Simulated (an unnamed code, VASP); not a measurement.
# Cross-check of ZnSe (Stilleite) between VASP and the unnamed code, part 2 of 3

Aim: how closely do two programs agree when they are given the same cell, functional and k mesh? The cell is taken from a series of runs on this material, whose earlier steps may have relaxed, scaled, displaced or heated it; both programs get it as it stands.

VASP 6.6.1 and the unnamed code.

So far: The starting structure; VASP: dielectric response, LDA.

## (3) the unnamed code: dielectric response, LDA

Level of this step: the unnamed code beside VASP: Kohn-Sham DFT, plane waves, LDA (unnamed code).

The unnamed code runs on its default PAW (the set named soft_2) files.

The same cell, functional (in two slightly different forms) and mesh now go to the unnamed code, which takes its cutoff from its data sets.

input.yaml reads:

```yaml
crystal:
  lattice:
    - [0.0, 2.7837680086, 2.7837680086]
    - [2.7837680086, 0.0, 2.7837680086]
    - [2.7837680086, 2.7837680086, 0.0]
  atoms:
    - { symbol: Zn, position: [0.0, 0.0, 0.0] }
    - { symbol: Se, position: [0.25, 0.25, 0.25] }
kpoints:
  mp_grid: { grid: [8, 8, 8] }
hamiltonian:
  xc: lda
scf:
  occupations: { method: fixed }
output:
  eigenvalues: true
dielectric: {}
```

Command:

```console
$ dft run input.yaml --threads 4 --pin off --max-ram 8192MiB --backend cpu --events-out ev --progress --plain --runs-dir out
```

Numbers of over 12 decimals in the logs are rounded to 6 here.

The log of the run:

```text
Engine: dft, aarch64-unknown-linux-gnu
Pseudopotentials: kind: paw
Pseudopotential: Zn, paw, valence charge 12, recommended cutoff 420 eV (normal), Zn.paw
Pseudopotential: Se, paw, valence charge 16, recommended cutoff 420 eV (normal), Se.paw
Functional definition: SPW92
  exchange = slater_x
  correlation = pw_c
Crystal: 2 atoms, lattice volume = 43.145 Å³
Basis set: ecut = 420 eV, 869 PW (Γ), exchange–correlation on 54×54×54 points (8 copies of the dense FFT grid, shifted against one another)
Bands: 18, of which v1, the nominal top of the filled ones, is band 14 counted from 1 (13 counted from 0)
Symmetry: 24 space group operations
k-points: 95 of 512 (irreducible under 4 space group operations, time reversal used)
Non-local potential: Zn, projectors of the file, l = 0: 2, l = 1: 2, l = 2: 3, l = 3: 1
Non-local potential: Se, projectors of the file, l = 0: 2, l = 1: 2, l = 2: 3, l = 3: 1
PAW form: soft (Blöchl's): semilocal exchange-correlation on the pseudo side does not see the compensation charge
PAW frozen core: Zn, regenerated for the run's functional, and the local potential with it (the file was generated under x = pbe(κ = 0.804, μ = 0.219515), c = pbe(β = 0.066725))
PAW frozen core: Se, regenerated for the run's functional, and the local potential with it (the file was generated under x = pbe(κ = 0.804, μ = 0.219515), c = pbe(β = 0.066725))
PAW one-centre angular grid: Zn, 590 points (default); XC on 64 Gauss nodes
PAW one-centre angular grid: Se, 590 points (default); XC on 64 Gauss nodes
Initial density: superposition of atomic densities (neutral atoms: chi_scale 0, normalization atom), corrected by the library's trained network
Initial wavefunctions: pseudopotential atomic-orbital guess
Functional: x = slater, c = lda
SCF iter   1: F=—  HF=-8630.852606 eV  |F-HF|=—  |Δ(HF+E_count)|=         —  Δρ=5.37e-3  dr2=6.95e-3  ethr=1.77e-3  ⟨swp⟩=4.9  Hψ=7881  notcnv=0  defer=176
preconditioner: auto → none  [insulator: Δε(μ)=1.216 eV  Ē_g=12.128 eV  n_scr=14 (ndim 8)  ℏωp=24.0 eV  f_vac=0.102  ε∞_Penn≈4.9]
SCF iter   2: F=—  HF=-8630.850458 eV  |F-HF|=—  |Δ(HF+E_count)|=   2.15e-3  Δρ=2.02e-3  dr2=8.63e-4  ethr=2.48e-5  ⟨swp⟩=2.0  Hψ=3431  notcnv=0  defer=182
SCF iter   3: F=—  HF=-8630.850353 eV  |F-HF|=—  |Δ(HF+E_count)|=   1.05e-4  Δρ=1.46e-3  dr2=4.00e-4  ethr=3.08e-6  ⟨swp⟩=2.0  Hψ=2672  notcnv=0  defer=182
SCF iter   4: F=—  HF=-8630.850245 eV  |F-HF|=—  |Δ(HF+E_count)|=   1.08e-4  Δρ=2.54e-4  dr2=2.21e-5  ethr=1.43e-6  ⟨swp⟩=2.0  Hψ=2664  notcnv=0  defer=181
SCF iter   5: F=—  HF=-8630.850237 eV  |F-HF|=—  |Δ(HF+E_count)|=   7.94e-6  Δρ=2.05e-5  dr2=1.89e-7  ethr=7.91e-8  ⟨swp⟩=2.0  Hψ=2496  notcnv=0
SCF iter   6: F=—  HF=-8630.850237 eV  |F-HF|=—  |Δ(HF+E_count)|=   1.83e-7  Δρ=4.96e-6  dr2=6.51e-9  ethr=6.74e-10  ⟨swp⟩=2.0  Hψ=3045  notcnv=0
SCF iter   7: F=—  HF=-8630.850237 eV  |F-HF|=—  |Δ(HF+E_count)|=   1.36e-8  Δρ=2.15e-6  dr2=8.40e-10  ethr=2.32e-11  ⟨swp⟩=2.1  Hψ=3047  notcnv=0
SCF iter   8: F=—  HF=-8630.850237 eV  |F-HF|=—  |Δ(HF+E_count)|=  3.84e-10  Δρ=2.53e-7  dr2=2.29e-11  ethr=1.00e-12  ⟨swp⟩=3.4  Hψ=6828  notcnv=0
SCF iter   9: F=-8630.850237 eV  HF=-8630.850237 eV  |F-HF|=5.46e-12  |Δ(HF+E_count)|=  7.64e-11  Δρ=5.10e-8  dr2=8.27e-13  ethr=1.00e-12  ⟨swp⟩=3.2  Hψ=3956  notcnv=0
SCF 1 converged in 9 iterations: F = -8630.850237 eV  dr2 = 8.27e-13
  greatest PAW one-centre occupation: 1.000 electrons in one spin orbital (limit 2), on the Se atom at site 1 (counted from 0), in its partial waves of l = 2
DFPT response loops at Γ: preconditioner auto → none (the input reference at scf.mixing.eps_inf says where Resta's filter doesn't serve); β = 0.50; Broyden in place of MSR1
── the response to a field inside a basis, on 10×10×10 k-points: an SCF that follows is theirs, and a resumed run solves both again ──
Bands: 15, of which v1, the nominal top of the filled ones, is band 14 counted from 1 (13 counted from 0)
k-points: 110
Initial density: handed on by an earlier stage of this run
Initial wavefunctions: pseudopotential atomic-orbital guess (no wavefunctions were taken with the density)
Eigensolver: Dense (110 Hₖ)
SCF iter   1: F=—  HF=-8630.849770 eV  |F-HF|=—  |Δ(HF+E_count)|=         —  Δρ=1.08e-4  dr2=2.64e-6  ethr=1.00e-1
preconditioner: auto → none  [insulator: Δε(μ)=1.344 eV  Ē_g=9.699 eV  n_scr=14 (ndim 8)  ℏωp=24.0 eV  f_vac=0.093  ε∞_Penn≈7.1]
SCF iter   2: F=—  HF=-8630.849768 eV  |F-HF|=—  |Δ(HF+E_count)|=   2.09e-6  Δρ=9.34e-5  dr2=1.71e-6  ethr=9.42e-9
SCF iter   3: F=—  HF=-8630.849768 eV  |F-HF|=—  |Δ(HF+E_count)|=   9.63e-8  Δρ=3.07e-5  dr2=2.56e-7  ethr=6.10e-9
SCF iter   4: F=-8630.849767 eV  HF=-8630.849767 eV  |F-HF|=6.34e-8  |Δ(HF+E_count)|=   2.23e-7  Δρ=1.54e-5  dr2=5.88e-8  ethr=9.15e-10
SCF 1 converged in 4 iterations: F = -8630.849767 eV  dr2 = 5.88e-8
DFPT response loops at Γ: mixed as the last ones told, above
SCF converged after 9 iterations
Free energy (F): -8630.850237 eV
Harris-Foulkes:  -8630.850237 eV  (|F-HF|=5.46e-12)
Internal energy: -8630.850237 eV  (E = F + TS)
E sigma→0 (E₀):  -8630.850237 eV
Fermi energy:    7.207481 eV
--- Per-component energies (eV) ---
  E_band       = -377.489745
  E_kinetic    = 252.137555
  E_local      = -4322.951229  (includes V_loc(G=0)·N_el)
  E_nonlocal   = 27.337606
  E_hartree    = 2001.387413
  E_xc         = -239.796213
  E_vxc        = -152.902365  (∫ρ·V_xc dr)
  E_paw        = -3582.893219  (= ΣΔE_a)
  E_vpaw       = -183.885127  (= ΣTr[D̂ρ^β])
  E_aug_tail   = -0.000959  (compensation charges beyond the density's cutoff)
  E_ewald      = -2769.845695
  E_core_change = 3.774504  (= ΣΔE_core)
  E_smearing   = -0.000000  (= −TS)
  E_closure    = -0.000000  (closes the sum)
  Σ components = -8630.850237   (vs F -8630.850237, Δ=0.00e0)
--- Band table (eV; the first three rows and the last of 95) ---
  k-point 0: bands = [... 10 lower, 0.7522, 7.2075, 7.2075, 7.2075, 8.4572, 12.9065, 12.9065, 12.9065]
  k-point 1: bands = [... 10 lower, 0.7505, 5.7930, 7.0379, 7.0379, 9.4833, 12.8602, 13.1796, 13.1796]
  k-point 2: bands = [... 10 lower, 0.7519, 3.9533, 6.6797, 6.6797, 9.9025, 13.5760, 13.5760, 13.7667]
  k-point 94: bands = [... 10 lower, 1.0983, 2.1945, 4.1833, 4.2517, 12.5565, 12.9010, 14.1380, 14.7697]
--- Dielectric response (ions clamped): 3 representative field directions + reference, inside a basis on a mesh of 1000 k-points (Σ response iterations 15) ---
  ε∞ (high-frequency dielectric tensor):
        7.518551    -0.000000     0.000000
       -0.000000     7.518551     0.000000
        0.000000     0.000000     7.518551
  Born effective charges Z* (e; rows j = field, columns β = displacement):
    site 0:
         1.97287    0.00000   -0.00000
        -0.00000    1.97287    0.00000
         0.00000    0.00000    1.97287
    site 1:
        -1.97287   -0.00000    0.00000
         0.00000   -1.97287   -0.00000
        -0.00000   -0.00000   -1.97287
  Z* charge neutrality: 3.202e-4 e pre-enforcement
  solved inside a basis spanned on kpoints, on 10×10×10 k-points transformed towards the longest dipole: ε∞ is read to err by 2.0e-2, Z* by 1.7e-2 e (field_mesh: kpoints solves on kpoints); Z* is corrected for what the basis lacks
```

Run time: 15 s. Hardware: 4 threads of Arm Neoverse V2, shared host; peak memory 0.67 GiB.

In the SCF lines HF is the Harris–Foulkes energy and dr2 the Hartree energy of the density residual, in eV; the loop may stop once dr2 is under the threshold and the program's other checks hold. Hψ counts applications of the Hamiltonian.

## (4) Differences

Known differences besides the potentials themselves: the two LDA forms differ slightly; fixed occupations in the unnamed code, narrow Gaussian smearing in VASP; VASP's response is taken on the typed mesh, the unnamed code refines its own for the field response alone; the data sets hold 28 valence electrons in the unnamed code (on its default PAW (the set named soft_2) files) and 18 in VASP; the cutoff is 420 eV in the unnamed code and 400 eV in VASP; VASP's log shows a relativistic correction to its local exchange, the unnamed code's none. Total energies have different zeros and are not compared.

Compared:

```
                                     quantity  unnamed  VASP  difference
                                        ε∞ xx    7.52   8.08     -6.90 %
                                        ε∞ yy    7.52   8.08     -6.90 %
                                        ε∞ zz    7.52   8.08     -6.90 %
Born charge of Zn1 (mean of the diagonal) (e)    1.97   2.00       -0.03
Born charge of Se2 (mean of the diagonal) (e)   -1.97  -2.00       +0.03
```

## (5) Further runs

Further runs change the set-up of one program: the unnamed code's method, potentials or start, or VASP's data sets, cutoff or form of LDA. The table gives the unnamed code less VASP for each quantity, since a change that brings one quantity closer may part another.

```
                                                           run  ε∞ xx (%)  ε∞ yy (%)  ε∞ zz (%)  Born charge of Zn1 (mean of the diagonal) (e)  Born charge of Se2 (mean of the diagonal) (e)
                                                      as above       -6.9       -6.9       -6.9                                         -0.032                                          0.032
VASP with the data sets Zn_sv_GW and Se and a cutoff of 530 eV       -7.7       -7.7       -7.7                                         -0.046                                          0.046
```

## (6) the unnamed code: dielectric response, PBEsol, pair 2

The response to a field tests empty states and converges slowly with the mesh. The cell compared in this pair holds 44.69 Å³, against 43.14 Å³ for the pair before.

The cell is taken from a series of runs on this material, whose earlier steps may have relaxed, scaled, displaced or heated it; both programs get it as it stands.

input.yaml, the sections that differ from step 3:

```yaml
crystal:
  lattice:
    - [0.0, 2.8166002435, 2.8166002435]
    - [2.8166002435, 0.0, 2.8166002435]
    - [2.8166002435, 2.8166002435, 0.0]
  atoms:
    - { symbol: Zn, position: [0.0, 0.0, 0.0] }
    - { symbol: Se, position: [0.25, 0.25, 0.25] }
hamiltonian:
  xc: pbesol
# kpoints, scf, output, dielectric: as in step 3
```

The log of the run:

```text
[...]
Crystal: 2 atoms, lattice volume = 44.690 Å³
Basis set: ecut = 420 eV, 893 PW (Γ), exchange–correlation on 54×54×54 points (8 copies of the dense FFT grid, shifted against one another)
Bands: 18, of which v1, the nominal top of the filled ones, is band 14 counted from 1 (13 counted from 0)
Symmetry: 24 space group operations
k-points: 95 of 512 (irreducible under 4 space group operations, time reversal used)
[...]
7.435553    -0.000000     0.000000
       -0.000000     7.435553     0.000000
        0.000000     0.000000     7.435553
  Born effective charges Z* (e; rows j = field, columns β = displacement):
    site 0:
         2.01845    0.00000   -0.00000
         0.00000    2.01845    0.00000
         0.00000    0.00000    2.01845
    site 1:
        -2.01845   -0.00000    0.00000
        -0.00000   -2.01845   -0.00000
        -0.00000   -0.00000   -2.01845
  Z* charge neutrality: 1.535e-4 e pre-enforcement
[...]
[key lines of the parts left out:]
SCF converged after 8 iterations
Free energy (F): -8706.454489 eV
Fermi energy:    6.899710 eV
```

It took 15 s on 4 threads of Arm Neoverse V2, shared host; peak memory 0.69 GiB.

## (7) VASP: dielectric response, PBEsol, pair 2

The same cell, functional and mesh now go to VASP, with its own data sets.

INCAR reads:

```
SYSTEM = ZnSe
PREC = Accurate
ENCUT = 400
EDIFF = 1E-08
NELM = 120
ISMEAR = 0
SIGMA = 0.01
LREAL = .FALSE.
ALGO = Normal
GGA = PS
NBANDS = 15
LORBIT = 11
LWAVE = .FALSE.
LCHARG = .FALSE.
ISIF = 2
LEPSILON = .TRUE.
LASPH = .TRUE.
GGA_COMPAT = .FALSE.
EFERMI = MIDGAP
KPAR = 2
```

POSCAR reads:

```
ZnSe
1.0
    0.0000000000      2.8166002435      2.8166002435
    2.8166002435      0.0000000000      2.8166002435
    2.8166002435      2.8166002435      0.0000000000
Zn Se
1 1
Direct
    0.0000000000      0.0000000000      0.0000000000
    0.2500000000      0.2500000000      0.2500000000
```

KPOINTS reads:

```
Automatic mesh
0
Gamma
8 8 8
0 0 0
```

PAW data sets: Zn and Se (PBE family, release 64).

Command:

```console
$ mpirun -np 2 vasp_std
```

The log of the run:

```text
[banner, memory and clock lines left out]
running    2 mpi-ranks, on    1 nodes
[...]
|                                                                             |
|               ----> ADVICE to this user running VASP <----                  |
|                                                                             |
|     You enforced a specific xc type in the INCAR file but a different       |
|     [... a line on the potential file left out ...]
|     I HOPE YOU KNOW WHAT YOU ARE DOING!                                     |
|                                                                             |

 LDA part: xc-table for (Slater+PW92), standard interpolation
 POSCAR, INCAR and KPOINTS ok, starting setup
[...]
entering main loop
       N       E                     dE             d eps       ncg     rms          rms(c)
DAV:   1     0.758249395518E+02    0.75825E+02   -0.76476E+03   870   0.114E+03
DAV:   2    -0.272256835178E+01   -0.78548E+02   -0.74760E+02   996   0.226E+02
[...]
RMM:  10    -0.932379182860E+00   -0.35668E-05   -0.22857E-07  4560   0.260E-04    0.775E-05
RMM:  11    -0.932378912710E+00    0.27015E-06   -0.55213E-08  4251   0.149E-04    0.830E-06
 change of polarisation eV/A/(eV/A) component  2 :     0.442     1.744     0.177
 dielectric tensor                  component  2 :     1.790     8.061     0.718
 Linear response to external field, progress :
  Direction:   3
       N       E                     dE             d eps       ncg     rms          rms(c)
RMM:   1    -0.825568685664E+00   -0.82557E+00   -0.34869E+00  3944   0.358E+00
RMM:   2    -0.925967983918E+00   -0.10040E+00   -0.14321E-02  4981   0.695E-01    0.142E+00
RMM:   3    -0.893261257673E+00    0.32707E-01   -0.23946E-02  4827   0.835E-01    0.779E-01
RMM:   4    -0.918018481781E+00   -0.24757E-01   -0.28536E-02  5004   0.889E-01    0.154E-01
[...]
RMM:   9    -0.932375683989E+00    0.20482E-05   -0.12402E-06  5137   0.123E-03    0.128E-04
RMM:  10    -0.932379301462E+00   -0.36175E-05   -0.22700E-07  4570   0.262E-04    0.768E-05
RMM:  11    -0.932378971522E+00    0.32994E-06   -0.67212E-08  4240   0.147E-04    0.829E-06
 change of polarisation eV/A/(eV/A) component  3 :     0.350     0.312     1.744
 dielectric tensor                  component  3 :     1.416     1.263     8.061
 Born effective charges drift removed
```

From OUTCAR (step 7):

```text
  Total        0.0064774      0.0064774      0.0064774     -0.0000000      0.0000000      0.0000000
  in kB        0.2322231      0.2322231      0.2322231     -0.0000000      0.0000000      0.0000000
  external PRESSURE =       0.2322231 kB  Pullay stress =       0.0000000 kB

 POSITION                                       TOTAL-FORCE (eV/Angst)
 -----------------------------------------------------------------------------------
      0.00000      0.00000      0.00000         0.000000      0.000000      0.000000
      1.40830      1.40830      1.40830        -0.000000     -0.000000      0.000000
 -----------------------------------------------------------------------------------
    total drift:                                0.000001      0.000001      0.000001

 MACROSCOPIC STATIC DIELECTRIC TENSOR (including local field effects in DFT)
 ------------------------------------------------------
           8.060865    -0.000000    -0.000000
          -0.000000     8.060865     0.000000
          -0.000000    -0.000000     8.060865
 ------------------------------------------------------

[... 1 part as in an earlier step ...]

[... 1 further part left out ...]
```

## (8) Comparison

What differs besides the data sets and the points named for the pairs above, as far as they apply: the data sets hold 28 valence electrons in the unnamed code (on its default PAW (the set named soft_2) files) and 18 in VASP; the unnamed code makes its cores anew for this functional, VASP keeps those of its PBE data sets. Total energies have different zeros and are not compared.

Both answers:

```
                                     quantity  unnamed  VASP  difference
                                        ε∞ xx    7.44   8.06     -7.76 %
                                        ε∞ yy    7.44   8.06     -7.76 %
                                        ε∞ zz    7.44   8.06     -7.76 %
Born charge of Zn1 (mean of the diagonal) (e)    2.02   2.06       -0.04
Born charge of Se2 (mean of the diagonal) (e)   -2.02  -2.06       +0.04
```

## A fault in the set-up: too coarse a k mesh for the dielectric tensor

The dielectric tensor of VASP's dielectric run in step 7 comes from a 8×8×8 mesh. It converges far more slowly with the k mesh than the energy does, because the transitions with the least energy weigh most and often lie in a small part of the zone. VASP doesn't warn of that, so only denser meshes can show it.

The rerun has a denser mesh. Changes to INCAR:

```diff
-KPAR = 2
+KPAR = 4
```

KPOINTS:

```
Automatic mesh
0
Gamma
24 24 24
0 0 0
```

KPAR shares the k points among the ranks. The runs of the test:

| run | k mesh | ε∞ xx | Born charge xx of the first Zn (e) | Born charge xx of the first Se (e) |
| --- | --- | --- | --- | --- |
| first run | 8×8×8 | 8.061 | 2.057 | -2.057 |
| the same again | 8×8×8 | 8.061 | 2.057 | -2.057 |
| test | 12×12×12 | 7.502 | 2.023 | -2.023 |
| test | 16×16×16 | 7.418 | 2.020 | -2.020 |
| rerun | 24×24×24 | 7.397 | 2.019 | -2.019 |

The last step of the series changes these results by at most 0.022 in ε∞ and 0.001 e, which is about how well the rerun is converged in this setting. The first run was on 2 MPI ranks of Intel Xeon at 2.60GHz (Ice Lake), shared host. The new runs used another build of VASP 6.6.1, on 4 MPI ranks of AMD EPYC (Zen 5) in a virtual machine, shared host.

The same test was made on these other runs of the study:

| run | quantity | first | rerun |
| --- | --- | --- | --- |
| LDA dielectric run, Zn + Se, rerun on 24×24×24 | ε∞ xx | 8.076 | 7.423 |
|  | Born charge xx of the first Zn (e) | 2.005 | 1.966 |
| LDA dielectric run, Zn_sv_GW + Se, rerun on 24×24×24 | Born charge xx of the first Zn (e) | 2.019 | 1.963 |
|  | Born charge xx of the first Se (e) | -2.019 | -1.963 |
| PBE dielectric run, Zn + Se, rerun on 24×24×24 | ε∞ xx | 8.060 | 7.336 |

ε∞ xx goes from 8.061 to 7.397 (-8.2 %). These values supersede the first ones. Other numbers and conclusions that rest on the first run may be off too.

Beside the unnamed code, whose run is unchanged and keeps its own mesh (differences are the unnamed code less VASP):

| quantity | unnamed code | VASP, first | VASP, rerun | difference, first | difference, rerun |
| --- | --- | --- | --- | --- | --- |
| ε∞ xx, LDA dielectric run, Zn + Se | 7.519 | 8.076 | 7.423 | -0.557 | +0.096 |
| mean Born charge of the first Zn (e), LDA dielectric run, Zn + Se | 1.973 | 2.005 | 1.966 | -0.032 | +0.007 |
| mean Born charge of the first Se (e), LDA dielectric run, Zn + Se | -1.973 | -2.005 | -1.966 | +0.032 | -0.007 |
| mean Born charge of the first Zn (e), LDA dielectric run, Zn_sv_GW + Se | 1.973 | 2.019 | 1.963 | -0.046 | +0.010 |
| mean Born charge of the first Se (e), LDA dielectric run, Zn_sv_GW + Se | -1.973 | -2.019 | -1.963 | +0.046 | -0.010 |
| ε∞ xx, PBEsol dielectric run, Zn + Se (step 7) | 7.436 | 8.061 | 7.397 | -0.625 | +0.039 |
| mean Born charge of the first Zn (e), PBEsol dielectric run, Zn + Se (step 7) | 2.018 | 2.057 | 2.019 | -0.038 | -0.001 |
| mean Born charge of the first Se (e), PBEsol dielectric run, Zn + Se (step 7) | -2.018 | -2.057 | -2.019 | +0.038 | +0.001 |

The rerun lies closer to the unnamed code in every row, so VASP's set-up was at least part of the first difference there.

[end of part 2 of 3]

[Lines on the potential files, build, host, timing and source positions are cut from VASP's logs without a mark.]

[Logs are printed without paths, hosts, clocks, repeated set-up lines and the standing remarks that a program may print on its own settings, such as how far it seeks lower states.]

[Hosts, paths, dates, database ids (printed as entryN), source tags and the programs' standing remarks are cut or masked in the printed files.]

[VASP runs that did not converge can be left out without a line of their own.]
